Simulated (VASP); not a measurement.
# Ba5Na4Al2O10 in VASP: notebook, part 2 of 2

VASP 6.6.1. Earlier steps stand in the parts before.

**3. Single point, PBE**

INCAR reads:

```
ALGO = Normal
EDIFF = 1E-6
ENCUT = 970
GGA = PE
GGA_COMPAT = F
ISIF = 2
ISMEAR = -1
ISYM = 0
LASPH = T
LCHARG = T
LELF = T
LREAL = Auto
LVHAR = T
LWAVE = F
NBANDS = 92
NELM = 120
PREC = Accurate
SIGMA = 0.1172
```

KPOINTS reads:

```
k-points
0
Gamma
  1 1 1
```

POSCAR reads:

```
Ba5Na4Al2O10
1.0
    6.9327090000     -0.0765500000      0.0671430000
   -0.0765500000      7.2143380000     -0.0554530000
    0.0671430000     -0.0554530000      6.7389310000
Ba O Al Na
5 10 2 4
Direct
    0.7401424780      0.9252287396      0.1650036664
    0.3867033364      0.6656660584      0.8566497799
    0.9226152180      0.6928759011      0.8203658553
    0.4559839716      0.1197803406      0.6287178259
    0.9506603565      0.1459484708      0.6427884619
    0.1694331427      0.1020815784      0.3523326593
    0.6147085677      0.3771202052      0.8420227287
    0.0043004390      0.4675136874      0.4671444614
    0.4408273917      0.5407591037      0.3572685699
    0.2409786464      0.7756826366      0.5680811838
    0.6964136449      0.8508006932      0.6854869340
    0.6941176663      0.1832049894      0.3262223821
    0.4442470394     -0.0216454745      0.0284406554
    0.0849720511      0.7064760723      0.1731117204
    1.0556836920      0.0405994471      0.9713008771
    0.2048912930     -0.0231346967      0.1412556525
    0.2093813021      0.6014020029      0.3784860027
    0.7094698367      0.4870108808      0.1950875118
   -0.0312516412      0.2781422744      0.1753321339
    0.4005927460      0.2804355118      0.1784609446
    0.6580862177      0.5630907953      0.5431594701
```

Potentials or basis: VASP PAW PBE potentials, release 64 (Ba_sv, O, Al, Na_sv).

Run with:

```console
$ cat potpaw_PBE.64/Ba_sv/POTCAR potpaw_PBE.64/O/POTCAR potpaw_PBE.64/Al/POTCAR potpaw_PBE.64/Na_sv/POTCAR > POTCAR
$ mpirun -np 1 vasp_gam > vasp.out
```

It took 3.8 min on 1 thread of Intel Xeon Platinum 8488C (Sapphire Rapids), shared host; peak memory 0.76 GiB.

It converged, with:

| Property | Result |
| --- | --- |
| Free energy | -112.1784 eV |
| Pressure | 11.8 GPa |
| Largest force | 4.258 eV/Å |

Forces on the atoms (eV/Å):
```
Ba   0.323 -1.276  1.065
Ba   0.495 -0.480  0.130
Ba   2.713 -2.361 -1.179
Ba  -0.416 -0.306  0.012
Ba  -0.491  0.705 -1.015
O    0.612  0.717  0.153
O    0.752  1.050  0.451
O    0.021  0.027  0.319
O    0.294 -1.077 -2.222
O   -1.009  0.395  0.800
O   -1.519  1.053 -0.803
O   -0.398  1.706  1.518
O   -2.537  0.106  0.067
O    1.647  0.827 -0.668
O   -2.100  1.248 -2.234
Al   1.939 -3.487  1.489
Al  -2.740  1.964  1.543
Na   0.009 -0.494 -0.249
Na   0.480  0.387  0.468
Na   0.903 -0.125 -0.234
Na   1.022 -0.581  0.589
```

Stress tensor (GPa, compression positive):
```
13.83 -4.41  3.47
-4.41 10.98  2.44
 3.47  2.44 10.62
```

Levels at points of the mesh, in eV from the Fermi level:
```csv
k point,band 72,band 73,band 74,band 75,band 76,band 77,band 78,band 79,band 80,band 81
"(0.00, 0.00, 0.00)",-1.56,-1.44,-1.35,-1.14,-1.09,1.02,2.23,2.61,2.97,3.36
```

Caveat: the k points lie up to 0.93 Å⁻¹ apart; the atoms stand as in a frame of molecular dynamics; spin-orbit coupling is left out, which moves the levels of the heavy elements.

**4. Single point, PBE**

INCAR reads:

```
  ALGO = Normal
  EDIFF = 1E-6
  ENCUT = 970
  GGA = PE
  GGA_COMPAT = False
  ISIF = 2
  ISMEAR = -1
  ISYM = 0
  LASPH = True
  LCHARG = False
  LREAL = Auto
  LWAVE = False
  NBANDS = 92
  NELM = 120
  PREC = Accurate
  SIGMA = 0.2111
```

KPOINTS is that of step 3.

POSCAR reads:

```
Ba5Na4Al2O10
1.0
    6.9327090000     -0.0765500000      0.0671430000
   -0.0765500000      7.2143380000     -0.0554530000
    0.0671430000     -0.0554530000      6.7389310000
Ba O Al Na
5 10 2 4
Direct
    0.7031264600      0.9885451849      0.1356060444
    0.3936354904      0.6319702266      0.8748494052
    0.9161693979      0.7569112024      0.7369751426
    0.4002914964      0.1757835036      0.6636844851
    0.9617701220      0.2203229957      0.6517782182
    1.1083807639      0.1976428346      0.3177585404
    0.7226018859      0.3953683564      0.8997490408
    0.1246025435      0.5086664343      0.5857980874
    0.4237631799      0.5401802323      0.3842840776
    0.2365724679      0.8845809684      0.5552715235
    0.5930587906     -0.1782157194      0.6908176768
    0.6540496957      0.1937921323      0.4121587677
    0.3708454319      1.0424243918      0.0188571281
    0.1152290161      0.7163708837      0.1619372706
   -0.0128381737      1.0677994863      0.9735843383
    0.1589579983      0.0292338646      0.1298170568
    0.2474909027      0.6890679478      0.3829847202
    0.7692705722      0.4633415739      0.2160579395
    0.0649918093      0.3787859352      1.0660495072
    0.4436982493      0.2816954530      0.2125603640
    0.6628811403      0.4250528144      0.5785822151
```

Run with:

```console
$ cat potpaw_PBE.64/Ba_sv/POTCAR potpaw_PBE.64/O/POTCAR potpaw_PBE.64/Al/POTCAR potpaw_PBE.64/Na_sv/POTCAR > POTCAR
$ mpirun -np 1 vasp_gam > vasp.out
```

Run time: 2.1 min. Hardware: 1 thread of Intel Xeon 6975P-C (Granite Rapids), shared host; peak memory 0.76 GiB.

It converged, with:

```
Free energy   : -109.0497 eV
Pressure      : 12.1 GPa
Largest force : 4.237 eV/Å
```

Forces in eV/Å, atoms in the order of the input:
```
Ba  -0.973 -1.550  1.516
Ba  -0.522  1.030 -0.818
Ba   1.280 -0.189  0.566
Ba   0.054 -2.231  0.017
Ba  -1.189 -1.104 -1.263
O    0.947 -0.825 -1.086
O   -0.511  0.486  0.075
O   -0.452  0.709  0.452
O    3.578 -0.980 -1.666
O   -1.034 -0.481 -1.095
O    0.645  0.509  0.376
O    0.921 -0.400 -0.268
O    2.415  0.015 -0.947
O   -0.104  1.013 -0.132
O   -0.725  0.258 -2.800
Al  -0.538 -1.806  3.795
Al  -2.022  0.469  2.855
Na  -0.334  0.443  0.284
Na  -0.157  0.534 -0.002
Na  -0.968  0.849  0.048
Na  -0.311  3.252  0.094
```

Stress tensor (GPa, compression positive):
```
20.04 -1.35 -2.05
-1.35  8.21  1.41
-2.05  1.41  8.14
```

Levels at points of the mesh, in eV from the Fermi level:
```
           k point  band 74  band 75  band 76  band 77  band 78  band 79
(0.00, 0.00, 0.00)    -1.47    -1.19    -0.80     0.75     1.91     2.71
```

Caveat: the k points lie up to 0.93 Å⁻¹ apart; the atoms stand as in a frame of molecular dynamics; spin-orbit coupling is left out, which moves the levels of the heavy elements.

**5. Single point, PBE**

INCAR reads:

```
SYSTEM = Ba5Na4Al2O10
PREC     = Accurate       ! precision mode
ENCUT    = 970            ! plane-wave cutoff, eV
EDIFF    = 1E-6           ! SCF threshold, eV
ISMEAR   = -1             ! smearing method
SIGMA    = 0.293          ! smearing width, eV
LREAL    = Auto         
LASPH    = .True.         ! aspherical terms in the spheres
NELM     = 120            ! most SCF steps
ALGO     = Normal         ! electronic algorithm
ISIF     = 2              ! what is computed and relaxed
LWAVE    = .False.        ! write WAVECAR
LCHARG   = .False.        ! write CHGCAR
GGA      = PE             ! functional
ISYM     = 0            
NBANDS   = 92             ! bands
GGA_COMPAT= .False.
```

KPOINTS reads:

```
Automatic mesh
0
Gamma
  1 1 1
  0 0 0
```

POSCAR reads:

```
Ba5Na4Al2O10
1.0
    6.9327090000     -0.0765500000      0.0671430000
   -0.0765500000      7.2143380000     -0.0554530000
    0.0671430000     -0.0554530000      6.7389310000
Ba O Al Na
5 10 2 4
Direct
    0.6666876285     -0.0671552728      0.1399243636
    0.3285313815      0.6470583589      0.9017299249
    0.8711303881      0.7106457910      0.7343498744
    0.3645743401      0.1781418295      0.6655042000
    0.9094197041      0.1899668186      0.6160849640
    0.9916125412      0.2051534829      0.1927871847
    0.5939496701      0.4683681611      0.7993142914
    0.1383654876      0.4866473249      0.5643952698
    0.3948194509      0.5415271238      0.2512628399
    0.0815492346      0.8414019119      0.4343893416
    0.6253205832      1.0964948564      0.7847585959
    0.6222308229      0.1126239423      0.4194798687
    0.3034287458     -0.0798391832      0.0825866241
    0.0138560411      0.6390755746      0.1353132005
    0.0518220284     -0.0484677222      0.9025029093
    0.0938397502      0.0162517847      0.1592778629
    0.2017335647      0.6523693488      0.3097087418
    0.7057295974      0.5507630364      0.1015292574
    0.1029028191      0.3677556910      0.9957016851
    0.5876982501      0.3100020272      1.1948335305
    0.5273845506      0.5850927996      0.5404023235
```

Run with:

```console
$ cat potpaw_PBE.64/Ba_sv/POTCAR potpaw_PBE.64/O/POTCAR potpaw_PBE.64/Al/POTCAR potpaw_PBE.64/Na_sv/POTCAR > POTCAR
$ mpirun -np 1 vasp_gam > vasp.out
```

It took 2.8 min on 1 thread of Intel Xeon Platinum 8375C at 2.90GHz (Ice Lake), shared host; peak memory 0.77 GiB.

The run converged. Its results:

| Property | Result |
| --- | --- |
| Free energy | -103.9790 eV |
| Pressure | 16.0 GPa |
| Largest force | 7.444 eV/Å |

Forces in eV/Å, atoms in the order of the input:
```
Ba   0.247  0.643 -0.176
Ba  -1.283  1.999 -2.652
Ba   1.591  0.656 -1.332
Ba  -1.865 -0.178 -1.615
Ba  -0.637  0.116 -1.007
O   -3.261  3.214  2.530
O    1.565 -0.287  1.103
O    0.435  0.837  0.589
O    4.153 -1.367 -1.107
O    0.508  2.117 -0.565
O    2.668 -2.891  4.474
O   -0.574  0.021 -1.353
O    3.866  0.555  2.597
O   -0.725 -1.080 -1.364
O   -2.266  1.148 -1.532
Al   2.248 -6.003 -0.362
Al  -6.216  1.502  3.810
Na   1.396  0.249 -0.018
Na  -0.348  0.049 -0.329
Na  -0.831 -1.344 -0.065
Na  -0.669  0.043 -1.625
```

Stress tensor (GPa, compression positive):
```
17.98 -1.53  0.80
-1.53 17.32  2.20
 0.80  2.20 12.85
```

Levels at points of the mesh, in eV from the Fermi level:
| k point | band 73 | band 74 | band 75 | band 76 | band 77 | band 78 | band 79 | band 80 |
| --- | --- | --- | --- | --- | --- | --- | --- | --- |
| (0.00, 0.00, 0.00) | -1.51 | -1.26 | -0.98 | -0.67 | 0.49 | 1.95 | 2.27 | 2.51 |

Caveat: the k points lie up to 0.93 Å⁻¹ apart; atoms lie so close that the PAW spheres overlap strongly, which falsifies energies and pressures; the atoms stand as in a frame of molecular dynamics; spin-orbit coupling is left out, which moves the levels of the heavy elements.

**6. Overview**

| cell | smearing | pressure (GPa) | largest force (eV/Å) |
| --- | --- | --- | --- |
| as given, atomic positions A | fermi-dirac 0.05 eV | 8.0 | 1.62 |
| as given, atomic positions B | fermi-dirac 0.1172 eV | 11.8 | 4.26 |
| as given, atomic positions C | fermi-dirac 0.2111 eV | 12.1 | 4.24 |
| as given, atomic positions D | fermi-dirac 0.293 eV | 16.0 | 7.44 |

Alike in all rows: task single point; level PBE; potentials or basis VASP PAW PBE potentials, release 64 (Ba_sv, O, Al, Na_sv); no spin polarisation; k mesh 1 × 1 × 1; cutoff (eV) 970.

Caveats: all runs use coarse meshes; the atoms stand as in a frame of molecular dynamics; spin-orbit coupling is left out, which moves the levels of the heavy elements; atoms lie so close that the PAW spheres overlap strongly, which falsifies energies and pressures (at least some runs).

Absolute energies hang on the potentials; compare differences alone.

Refining the calculation:

A setting needs another look in the VASP runs behind these results. LREAL evaluates the projectors on a real-space grid. That approximation is meant to save time in large cells, and LREAL = .FALSE. avoids its error.

The runs in the next table were repeated with the change shown and all else as before.

| run | change | quantity | first run | second run |
| --- | --- | --- | --- | --- |
| step 3: Ba5Na4Al2O10, PBE, 1×1×1 mesh, LELF .TRUE., LVHAR .TRUE., SIGMA 0.1172 | LREAL Auto → .FALSE. | pressure (GPa) | 11.81 | 11.93 |
| step 5: Ba5Na4Al2O10, PBE, 1×1×1 mesh, SIGMA 0.293 | LREAL Auto → .FALSE. | pressure (GPa) | 16.05 | 16.17 |
| Ba5Na4Al2O10, PBE, 1×1×1 mesh, SIGMA 0.05; its input isn't in this part, but step 6 uses its results | LREAL Auto → .FALSE. | pressure (GPa) | 8.03 | 8.15 |
| step 4: Ba5Na4Al2O10, PBE, 1×1×1 mesh, SIGMA 0.2111 | LREAL Auto → .FALSE. | pressure (GPa) | 12.13 | 12.24 |

The values in the table hardly move, which could only be known by checking.

All runs used VASP 6.6.1, the later ones in a build with local bug fixes that don't change this comparison. The second runs took 112 s to 178 s each on one core of an Intel Xeon, on a shared host.
